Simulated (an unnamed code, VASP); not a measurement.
Two plane-wave programs on AlSi2B4

Contents of INCAR:

```
PREC = Accurate
ENCUT = 600
EDIFF = 1E-6
ISMEAR = 0
SIGMA = 0.1
LREAL = F
LASPH = T
NELM = 80
ALGO = Normal
ISIF = 3
LWAVE = F
LCHARG = F
GGA = PE
IBRION = 2
NSW = 100
EDIFFG = -0.01
```

Contents of KPOINTS:

```
regular mesh
0
Gamma
  15 15 4
```

POSCAR

```
AlSi2B4
1.0
    3.3322638591      0.0000000000      0.0000000000
   -1.6661319295      2.8858251541      0.0000000000
    0.0000000000      0.0000000000     11.7014528508
Al Si B
1 2 4
Direct
    0.0000000000      0.0000000000      0.5000000000
    0.0000000000      0.0000000000      0.7084888681
    0.0000000000      0.0000000000      0.2915111319
    0.0000000000      0.0000000000      0.0000000000
    0.5000000000      0.0000000000      0.0000000000
    0.0000000000      0.5000000000      0.0000000000
    0.5000000000      0.5000000000      0.0000000000
```

Input for the unnamed code:

```yaml
crystal:
  lattice:
    - [3.3322638591, 0.0, 0.0]
    - [-1.6661319295, 2.8858251541, 0.0]
    - [0.0, 0.0, 11.7014528508]
  atoms:
    - { symbol: Al, position: [0.0, 0.0, 0.5] }
    - { symbol: Si, position: [0.0, 0.0, 0.7084888681] }
    - { symbol: Si, position: [0.0, 0.0, 0.2915111319] }
    - { symbol: B, position: [0.0, 0.0, 0.0] }
    - { symbol: B, position: [0.5, 0.0, 0.0] }
    - { symbol: B, position: [0.0, 0.5, 0.0] }
    - { symbol: B, position: [0.5, 0.5, 0.0] }
basis:
  ecutwfc: 420
kpoints:
  mp_grid: { grid: [15, 15, 4] }
hamiltonian:
  xc: pbe
scf:
  occupations: { method: gaussian, width: 0.1 }
output:
  forces: true
  stress: true
  eigenvalues: true
  write_density: true
  write_potential: true
  elf: true
  volumetric_format: npy
relax:
  adjacent_minimum: "off"
  f_tol: 0.01
  max_steps: 80
  cell: { stress_tol: 0.05 }
```

Alike in both runs: task relaxation of cell and atoms; functional PBE; k mesh 15 × 15 × 4; occupations gaussian, width 0.1 eV; no spin polarisation.

|  | VASP | unnamed code |
| --- | --- | --- |
| version | VASP 6.6.1 | unnamed code |
| potentials or method | VASP PAW PBE potentials, release 64 (Al, Si, B), cutoff 600 eV | scalar-relativistic, plane waves, PAW |
| valence electrons in the cell | 23 | 23 |

```csv
,VASP,unnamed code,unnamed code less VASP
"gap on the k mesh at the Fermi level, each at its own relaxed structure (eV)",none,none,-
relaxed volume (Å³/atom),16.08,16.08,0.000
relaxed cell length with the largest relative difference (Å),3.332,3.332,0.0000
```

A gap of «none» marks a metal or a gap that the smearing closes.

Noted on VASP's run: the relaxation stopped at its first step, so nothing moved; too few bands were computed for a metal, which may touch its energy and stress.

How long it took:

- unnamed code: 22 s of wall time on 1 thread of an Arm Neoverse V2, started by `dft run input.yaml --threads 1 --pin off --max-ram 2048MiB --backend cpu --events-out ev --progress --plain --runs-dir out`.

Each run was timed once on a host shared with other jobs, which can slow it. The unnamed code's time covers its whole relaxation, of 2 steps. The unnamed code was a development build. These times show the scale of the cost.

Refining the calculation:

The output of the VASP run above holds a warning:

```
Your highest band is occupied at some k-points! Unless you are
performing a calculation for an insulator or semiconductor, without
unoccupied bands, you have included TOO FEW BANDS!! Please increase
the parameter NBANDS in file INCAR to ensure that the highest band
is unoccupied at all k-points. It is always recommended to include
a few unoccupied bands to accelerate the convergence of
molecular-dynamics runs (even for insulators or semiconductors),
since the presence of unoccupied bands improves wavefunction
prediction and helps to suppress 'band-crossings'.
```

With 15 bands the highest one wasn't always empty. A run without an empty band can't tell whether further states should be occupied, and if they should, its results are off.

So the calculation was run again with this line in the INCAR, all else as before:

```
NBANDS = 21
```

The warning no longer appears.

|  | first run | second run |
| --- | --- | --- |
| relaxed volume per atom (Å³) | 16.08 | 16.08 |
| relaxed length of the first cell vector (Å) | 3.332 | 3.332 |

Neither relaxation moved away from the input cell, so their agreement says little.

Both runs used VASP 6.6.1, the later one in a build with local bug fixes.
